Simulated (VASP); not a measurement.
# What goes wrong when the gap of NiO is computed with a bad input

Aim: see how common mistakes in a band-structure run show up, on NiO. The starting structure is a measured crystal structure from the Crystallography Open Database. Cell and atoms stay as given unless a step says otherwise.

Main program and level: VASP 6.6.1; Kohn-Sham DFT with plane waves and PAW; LDA.

**1. The starting structure**

The structure is cubic, space group Fm-3m (No. 225). Conventional cell: a = 4.177 Å, b = 4.177 Å, c = 4.177 Å, α = 90.00°, β = 90.00°, γ = 90.00°. Nearest to Ni lie 6 O at 2.09 Å. Nearest to O lie 6 Ni at 2.09 Å. Farther neighbours and most contacts between anions are not listed.

As a file:

```cif
data_structure
_symmetry_space_group_name_H-M 'P 1'
_symmetry_Int_Tables_number 1
_cell_length_a 2.9537
_cell_length_b 2.9537
_cell_length_c 5.9073
_cell_angle_alpha 60.000
_cell_angle_beta 60.000
_cell_angle_gamma 60.000
_cell_volume 36.44
loop_
_atom_site_label
_atom_site_type_symbol
_atom_site_fract_x
_atom_site_fract_y
_atom_site_fract_z
_atom_site_occupancy
Ni1 Ni 0.00000 0.00000 0.00000 1
Ni2 Ni 0.00000 0.00000 0.50000 1
O3 O 0.50000 0.50000 0.25000 1
O4 O 0.50000 0.50000 0.75000 1
```

**2. Reference bands**

The input, INCAR:

```
SYSTEM = NiO
PREC = Accurate
ENCUT = 460
EDIFF = 1E-06
NELM = 100
ISMEAR = 0
SIGMA = 0.03
LREAL = .FALSE.
ALGO = Normal
GGA = CA
NBANDS = 32
ISPIN = 2
MAGMOM = 1 -1 0 0
LMAXMIX = 4
LORBIT = 11
LWAVE = .FALSE.
LCHARG = .FALSE.
KPAR = 4
LASPH = .TRUE.
```

The input, POSCAR:

```
NiO
1.0
    0.0000000000      2.0885500000      2.0885500000
    2.0885500000      0.0000000000      2.0885500000
    4.1771000000      4.1771000000      0.0000000000
Ni O
2 2
Direct
    0.0000000000      0.0000000000      0.0000000000
    0.0000000000      0.0000000000      0.5000000000
    0.5000000000      0.5000000000      0.2500000000
    0.5000000000      0.5000000000      0.7500000000
```

The input, KPOINTS:

```
Automatic mesh
0
Gamma
8 8 8
0 0 0
```

The input, KPOINTS_OPT:

```
Line mode
10
Line-mode
Reciprocal
  0.00000000   0.00000000   0.00000000 GAMMA
  0.00000000   0.50000000   0.50000000 L

  0.00000000   0.50000000   0.50000000 L
 -0.37500000   0.31250000   0.12500000 B1

 -0.31250000   0.31250000   0.50000000 B
  0.00000000   0.00000000   0.50000000 Z

  0.00000000   0.00000000   0.50000000 Z
  0.00000000   0.00000000   0.00000000 GAMMA

  0.00000000   0.00000000   0.00000000 GAMMA
 -0.34375000   0.34375000   0.00000000 X

 -0.34375000   0.31250000   0.31250000 Q
 -0.50000000   0.00000000   0.00000000 F

 -0.50000000   0.00000000   0.00000000 F
 -0.46875000   0.00000000   0.18750000 P1

 -0.46875000   0.00000000   0.18750000 P1
  0.00000000   0.00000000   0.50000000 Z

  0.00000000   0.50000000   0.50000000 L
  0.00000000   0.46875000   0.81250000 P
```

PAW data sets: Ni and O (LDA family, release 64).

Started as:

```console
$ mpirun -np 4 vasp_std
```

Log:

```text
[banner, memory and clock lines left out]
running    4 mpi-ranks, on    1 nodes
 distrk:  each k-point on    1 cores,    4 groups
 distr:  one band on    1 cores,    1 groups

 POSCAR found type information on POSCAR NiO
 POSCAR found :  2 types and       4 ions
 LDA part: xc-table for (Slater(with rela. corr.)+CA(PZ))
 , standard interpolation
 POSCAR, INCAR and KPOINTS ok, starting setup
 FFT: planning ... GRIDC
 FFT: planning ... GRID_SOFT
 FFT: planning ... GRID
 WAVECAR not read
 entering main loop
       N       E                     dE             d eps       ncg     rms          rms(c)
DAV:   1     0.228736494757E+03    0.22874E+03   -0.12830E+04  8976   0.121E+03
DAV:   2    -0.974999801083E+01   -0.23849E+03   -0.21242E+03  8656   0.294E+02
DAV:   3    -0.307527514820E+02   -0.21003E+02   -0.19358E+02  9600   0.913E+01
DAV:   4    -0.311228994141E+02   -0.37015E+00   -0.36876E+00  9760   0.126E+01
DAV:   5    -0.311318509799E+02   -0.89516E-02   -0.89503E-02 10296   0.188E+00    0.200E+01
DAV:   6    -0.291661656175E+02    0.19657E+01   -0.11482E+01 11512   0.683E+01    0.226E+01
DAV:   7    -0.269487806871E+02    0.22174E+01   -0.38651E+00  9952   0.553E+01    0.860E+00
DAV:   8    -0.268812539628E+02    0.67527E-01   -0.57237E-01 11544   0.851E+00    0.476E+00
DAV:   9    -0.268635804353E+02    0.17674E-01   -0.49116E-02 14424   0.391E+00    0.154E+00
DAV:  10    -0.268641917352E+02   -0.61130E-03   -0.17268E-02 11272   0.238E+00    0.706E-01
DAV:  11    -0.268624142100E+02    0.17775E-02   -0.55161E-03 12840   0.197E+00    0.982E-02
DAV:  12    -0.268626328256E+02   -0.21862E-03   -0.23498E-03  9680   0.316E-01    0.604E-02
DAV:  13    -0.268626232723E+02    0.95533E-05   -0.71957E-05 10792   0.588E-02    0.267E-02
DAV:  14    -0.268626249441E+02   -0.16718E-05   -0.10289E-05 11272   0.607E-02    0.128E-02
DAV:  15    -0.268626243667E+02    0.57739E-06   -0.33060E-06 10544   0.200E-02
   1 F= -.26862624E+02 E0= -.26862624E+02  d E =-.508443E-13  mag=     0.0000
 Start KPOINTS_OPT (optional k-point list driver)
k-point batch [1-65\90]
       N       E                     dE             ncg
DAV:   1     0.215076696387E+05   -0.35723E+05     8832
DAV:   2     0.653808576982E+04   -0.14970E+05     8736
DAV:   3     0.516383324055E+04   -0.13743E+04     9608
DAV:   4     0.513915949480E+04   -0.24674E+02     9752
DAV:   5     0.513851557458E+04   -0.64392E+00    10544
DAV:   6     0.513848462271E+04   -0.30952E-01    11616
DAV:   7     0.513848404911E+04   -0.57360E-03    10480
DAV:   8     0.513848402493E+04   -0.24179E-04     6976
DAV:   9     0.513848402392E+04   -0.10141E-05     6568
DAV:  10     0.513848402379E+04   -0.13172E-06     6320
k-point batch [66-90\90]
       N       E                     dE             ncg
DAV:   1     0.396518655963E+05   -0.19178E+05     3472
DAV:   2     0.340008126953E+05   -0.56511E+04     3320
DAV:   3     0.334944673217E+05   -0.50635E+03     3672
DAV:   4     0.334856503009E+05   -0.88170E+01     3784
DAV:   5     0.334854180594E+05   -0.23224E+00     3960
DAV:   6     0.334854059431E+05   -0.12116E-01     4640
DAV:   7     0.334854058394E+05   -0.10375E-03     3952
DAV:   8     0.334854058378E+05   -0.16244E-05     2624
DAV:   9     0.334854058376E+05   -0.13296E-06     2472
```

The job ended after 33 s (4 MPI ranks of Intel Xeon 6975P-C (Granite Rapids), shared host; peak memory 1.1 GiB).

Lines that name or quote the potential files are left out of all logs, and their timing lines are given in words.

OUTCAR, selected parts (step 2):

```text
ion  position               nearest neighbor table
   1  0.000  0.000  0.000-   4 2.09   3 2.09   4 2.09   3 2.09   4 2.09   3 2.09   2 2.95   2 2.95
                             2 2.95   2 2.95   2 2.95   2 2.95
   2  0.000  0.000  0.500-   3 2.09   3 2.09   4 2.09   3 2.09   4 2.09   4 2.09   1 2.95   1 2.95
                             1 2.95   1 2.95   1 2.95   1 2.95
   3  0.500  0.500  0.250-   1 2.09   1 2.09   2 2.09   1 2.09   2 2.09   2 2.09
   4  0.500  0.500  0.750-   2 2.09   1 2.09   2 2.09   1 2.09   2 2.09   1 2.09

  LATTYP: Found a trigonal (rhomboedric) cell.
 ALAT       =     5.1158818023
 COS(alpha) =     0.8333333333

 Subroutine GETGRP returns: Found 12 space group operations
 (whereof 12 operations were pure point group operations)

The static configuration has the point symmetry D_3d.

 Found     65 irreducible k-points:

   k-points           NKPTS =     65   k-points in BZ     NKDIM =     65   number of bands    NBANDS=     32

   dimension x,y,z NGX =    24 NGY =   24 NGZ =   42
   dimension x,y,z NGXF=    48 NGYF=   48 NGZF=   84

   ENCUT  =  460.0 eV  33.81 Ry    5.81 a.u.   5.17  5.17 10.33*2*pi/ulx,y,z

   NELECT =      32.0000    total number of electrons

 k-points in reciprocal lattice and weights: Automatic mesh
   0.00000000  0.00000000  0.00000000       0.002
   0.12500000  0.00000000  0.00000000       0.012
   0.25000000  0.00000000  0.00000000       0.012
   0.37500000  0.00000000  0.00000000       0.012
   0.50000000  0.00000000  0.00000000       0.006
   0.12500000  0.12500000  0.00000000       0.012
   0.25000000  0.12500000  0.00000000       0.023
   0.37500000  0.12500000  0.00000000       0.023
   0.50000000  0.12500000  0.00000000       0.023
[...]
0.00000000  0.00000000  0.50000000       0.002
   0.50000000  0.00000000  0.50000000       0.006

 average (electrostatic) potential at core
       1 -83.7408       2 -83.7408       3 -69.6519       4 -69.6519

 E-fermi :   7.3291

 spin component 1
 k-point     1 :       0.0000    0.0000    0.0000
  band No.  band energies     occupation
    ...
     12       5.6023      1.00000
     13       5.6023      1.00000
     14       6.5443      1.00000
     15       6.5443      1.00000
     16       6.8623      1.00000
     17       8.8630      0.00000
     18       8.8630      0.00000
     19       9.2378      0.00000
     20      13.1342      0.00000
     21      17.5607      0.00000
    ...

 k-point     2 :       0.1250    0.0000    0.0000
  band No.  band energies     occupation
    ...
     12       6.1816      1.00000
     13       6.2724      1.00000
     14       6.5077      1.00000
     15       6.7259      1.00000
     16       6.8502      1.00000
     17       8.4644      0.00000
     18       8.5480      0.00000
     19      10.2196      0.00000
     20      14.0201      0.00000
     21      17.3684      0.00000
    ...

 k-point     3 :       0.2500    0.0000    0.0000
  band No.  band energies     occupation
    ...
     12       6.2964      1.00000
     13       6.4740      1.00000
     14       6.7664      1.00000
     15       7.0673      1.00000
     16       7.1881      1.00000
     17       8.1359      0.00000
     18       8.1670      0.00000
     19      11.8996      0.00000
     20      15.0735      0.00000
     21      17.3197      0.00000
    ...

 k-point     4 :       0.3750    0.0000    0.0000
  band No.  band energies     occupation
    ...
     12       6.3149      1.00000
     13       6.4160      1.00000
     14       6.7205      1.00000
     15       6.9368      1.00000
     16       6.9910      1.00000
     17       8.6192      0.00000
     18       8.6678      0.00000
     19      12.9635      0.00000
     20      14.3163      0.00000
     21      17.9552      0.00000
    ...

 k-point     5 :       0.5000    0.0000    0.0000
  band No.  band energies     occupation
    ...
     12       6.1814      1.00000
     13       6.4161      1.00000
     14       6.7023      1.00000
     15       6.9356      1.00000
     16       7.0639      1.00000
     17       8.8875      0.00000
     18       8.9316      0.00000
     19      13.1373      0.00000
     20      13.7678      0.00000
     21      17.5578      0.00000
    ...

 k-point     6 :       0.1250    0.1250    0.0000
  band No.  band energies     occupation
    ...
     12       5.8540      1.00000
     13       6.2130      1.00000
     14       6.5536      1.00000
     15       6.7022      1.00000
     16       6.8054      1.00000
     17       8.0983      0.00000
     18       8.8263      0.00000
     19      10.6503      0.00000
     20      13.9166      0.00000
     21      17.5823      0.00000
    ...

  Total       -4.2511963     -4.2511963     -4.2511963     -0.0788088      0.0788088      0.0788088
  in kB     -186.9076685   -186.9076685   -186.9076685     -3.4648980      3.4648980      3.4648980
  external PRESSURE =    -186.9076685 kB  Pullay stress =       0.0000000 kB

  energy-cutoff  :      460.00
  volume of cell :       36.44
      direct lattice vectors                 reciprocal lattice vectors
     0.000000000  2.088550000  2.088550000    -0.239400541  0.239400541  0.239400541
     2.088550000  0.000000000  2.088550000     0.239400541 -0.239400541  0.239400541
     4.177100000  4.177100000  0.000000000     0.119700271  0.119700271 -0.119700271

 POSITION                                       TOTAL-FORCE (eV/Angst)
 -----------------------------------------------------------------------------------
      0.00000      0.00000      0.00000         0.000000      0.000000     -0.000000
      2.08855      2.08855      0.00000         0.000000      0.000000     -0.000000
      2.08855      2.08855      2.08855        -0.000000     -0.000000     -0.000000
      4.17710      4.17710      2.08855         0.000000      0.000000      0.000000
 -----------------------------------------------------------------------------------
    total drift:                                0.000000     -0.000000     -0.000000

  FREE ENERGIE OF THE ION-ELECTRON SYSTEM (eV)
  ---------------------------------------------------
  free  energy   TOTEN  =       -26.8626243667 eV

  energy  without entropy=      -26.8626243667  energy(sigma->0) =      -26.86262437

 total charge
# of ion       s       p       d       tot
------------------------------------------
    1        0.332   0.404   8.311   9.047
    2        0.332   0.404   8.311   9.047
    3        1.560   3.367   0.000   4.927
    4        1.560   3.367   0.000   4.927
--------------------------------------------------
tot          3.784   7.540  16.622  27.946

 magnetization (x)
# of ion       s       p       d       tot
------------------------------------------
    1       -0.010  -0.012   1.174   1.152
    2        0.010   0.012  -1.174  -1.152
    3        0.000   0.000   0.000   0.000
    4        0.000   0.000   0.000   0.000
--------------------------------------------------
tot          0.000   0.000   0.000   0.000

[... 1 further part left out ...]
```

At this level the cell is under a tension of 18.7 GPa, so at these settings it is away from equilibrium.

The reference gap is 0.375 eV.

**3. Bands with no empty bands**

A slip made on purpose: no empty bands. Against step 2 the input has NBANDS = 16 and no band path (also changed: NELM).

Edit INCAR of step 2 so:

```diff
@@ -4,3 +4,3 @@
 EDIFF = 1E-06
-NELM = 100
+NELM = 60
 ISMEAR = 0
@@ -10,3 +10,3 @@
 GGA = CA
-NBANDS = 32
+NBANDS = 16
 ISPIN = 2
```

POSCAR is that of step 2.

KPOINTS is that of step 2.

Started as:

```console
$ mpirun -np 4 vasp_std
```

Log:

```text
[... set-up lines as in an earlier step ...]
 entering main loop
       N       E                     dE             d eps       ncg     rms          rms(c)
DAV:   1     0.242773966640E+03    0.24277E+03   -0.15251E+04  4176   0.241E+03
DAV:   2     0.102830441513E+02   -0.23249E+03   -0.23249E+03  4200   0.457E+02
DAV:   3    -0.277530020947E+02   -0.38036E+02   -0.38036E+02  6264   0.182E+02
DAV:   4    -0.310913781878E+02   -0.33384E+01   -0.33384E+01  6072   0.369E+01
[...]
DAV:  13    -0.268626260856E+02    0.18358E-05   -0.81052E-05  6696   0.161E-01    0.230E-02
DAV:  14    -0.268626242126E+02    0.18729E-05   -0.38462E-05  7296   0.112E-01    0.117E-02
DAV:  15    -0.268626241105E+02    0.10217E-06   -0.12887E-06  2080   0.296E-02
 -----------------------------------------------------------------------------
|                                                                             |
|           W    W    AA    RRRRR   N    N  II  N    N   GGGG   !!!           |
|           W    W   A  A   R    R  NN   N  II  NN   N  G    G  !!!           |
|           W    W  A    A  R    R  N N  N  II  N N  N  G       !!!           |
|           W WW W  AAAAAA  RRRRR   N  N N  II  N  N N  G  GGG   !            |
|           WW  WW  A    A  R   R   N   NN  II  N   NN  G    G                |
|           W    W  A    A  R    R  N    N  II  N    N   GGGG   !!!           |
|                                                                             |
|     Your highest band is occupied at some k-points! Unless you are          |
|     performing a calculation for an insulator or semiconductor, without     |
|     unoccupied bands, you have included TOO FEW BANDS!! Please increase     |
|     the parameter NBANDS in file INCAR to ensure that the highest band      |
|     is unoccupied at all k-points. It is always recommended to include      |
|     a few unoccupied bands to accelerate the convergence of                 |
|     molecular-dynamics runs (even for insulators or semiconductors),        |
|     since the presence of unoccupied bands improves wavefunction            |
|     prediction and helps to suppress 'band-crossings'.                      |
|                                                                             |
 -----------------------------------------------------------------------------

   1 F= -.26862624E+02 E0= -.26862624E+02  d E =-.330475E-11  mag=    -0.0000
```

The job ended after 12 s (4 MPI ranks; peak memory 0.69 GiB).

OUTCAR, selected parts (step 3):

```text
  Total       -4.2189761     -4.2189761     -4.2189761     -0.0778423      0.0778423      0.0778423
  in kB     -185.4910796   -185.4910796   -185.4910796     -3.4224064      3.4224064      3.4224064
  external PRESSURE =    -185.4910796 kB  Pullay stress =       0.0000000 kB

 POSITION                                       TOTAL-FORCE (eV/Angst)
 -----------------------------------------------------------------------------------
      0.00000      0.00000      0.00000         0.000000      0.000000      0.000000
      2.08855      2.08855      0.00000         0.000000      0.000000     -0.000000
      2.08855      2.08855      2.08855         0.000000      0.000000     -0.000000
      4.17710      4.17710      2.08855        -0.000000     -0.000000      0.000000
 -----------------------------------------------------------------------------------
    total drift:                                0.000000     -0.000000     -0.000000

  FREE ENERGIE OF THE ION-ELECTRON SYSTEM (eV)
  ---------------------------------------------------
  free  energy   TOTEN  =       -26.8626241105 eV

  energy  without entropy=      -26.8626241105  energy(sigma->0) =      -26.86262411

 magnetization (x)
# of ion       s       p       d       tot
------------------------------------------
    1       -0.010  -0.012   1.174   1.152
    2        0.010   0.012  -1.174  -1.152
    3        0.000   0.000   0.000   0.000
    4        0.000   0.000   0.000   0.000
--------------------------------------------------
tot          0.000   0.000  -0.000  -0.000

[... 1 part as in an earlier step ...]

[... 2 further parts left out ...]
[key lines of the parts left out:]
E-fermi :   7.3149
```

The run converges, yet it holds no empty band, so no gap can be read from it.

**4. Bands with a fixed density without a density file**

A slip made on purpose: a fixed density without a density file. Against step 2 the input has ICHARG = 11 (also changed: NELM).

Edit INCAR of step 3 so:

```diff
@@ -10,3 +10,3 @@
 GGA = CA
-NBANDS = 16
+NBANDS = 32
 ISPIN = 2
@@ -19 +19,2 @@
 LASPH = .TRUE.
+ICHARG = 11
```

POSCAR is that of step 3.

KPOINTS is that of step 3.

KPOINTS_OPT is that of step 2.

Started as:

```console
$ mpirun -np 4 vasp_std
```

Log:

```text
[banner, memory and clock lines left out]
running    4 mpi-ranks, on    1 nodes
[...]
LDA part: xc-table for (Slater(with rela. corr.)+CA(PZ))
 , standard interpolation
 POSCAR, INCAR and KPOINTS ok, starting setup
[...]
WARNING: CHGCAR is incomplete
|                                                                             |
|     EEEEEEE  RRRRRR   RRRRRR   OOOOOOO  RRRRRR      ###     ###     ###     |
|     E        R     R  R     R  O     O  R     R     ###     ###     ###     |
|     E        R     R  R     R  O     O  R     R     ###     ###     ###     |
|     EEEEE    RRRRRR   RRRRRR   O     O  RRRRRR       #       #       #      |
|     E        R   R    R   R    O     O  R   R                               |
|     E        R    R   R    R   O     O  R    R      ###     ###     ###     |
|     EEEEEEE  R     R  R     R  OOOOOOO  R     R     ###     ###     ###     |
|                                                                             |
|     ERROR: charge density could not be read from file CHGCAR for            |
|     ICHARG>10                                                               |
|                                                                             |
|       ---->  I REFUSE TO CONTINUE WITH THIS SICK JOB ... BYE!!! <----       |
|                                                                             |

1
1
1
1
```

Elapsed: 4.8 s, on 4 MPI ranks.

VASP stopped with this message: “ERROR: charge density could not be read from file CHGCAR for ICHARG>10”.

(Part 1 of 2 ends here.)

[Lines on the potential files, build, host, timing and source positions are cut from VASP's logs without a mark.]

[Logs are printed without paths, hosts, clocks, repeated set-up lines and the standing remarks that a program may print on its own settings, such as how far it seeks lower states.]

[Hosts, paths, dates, database ids (printed as entryN), source tags and the programs' standing remarks are cut or masked in the printed files.]
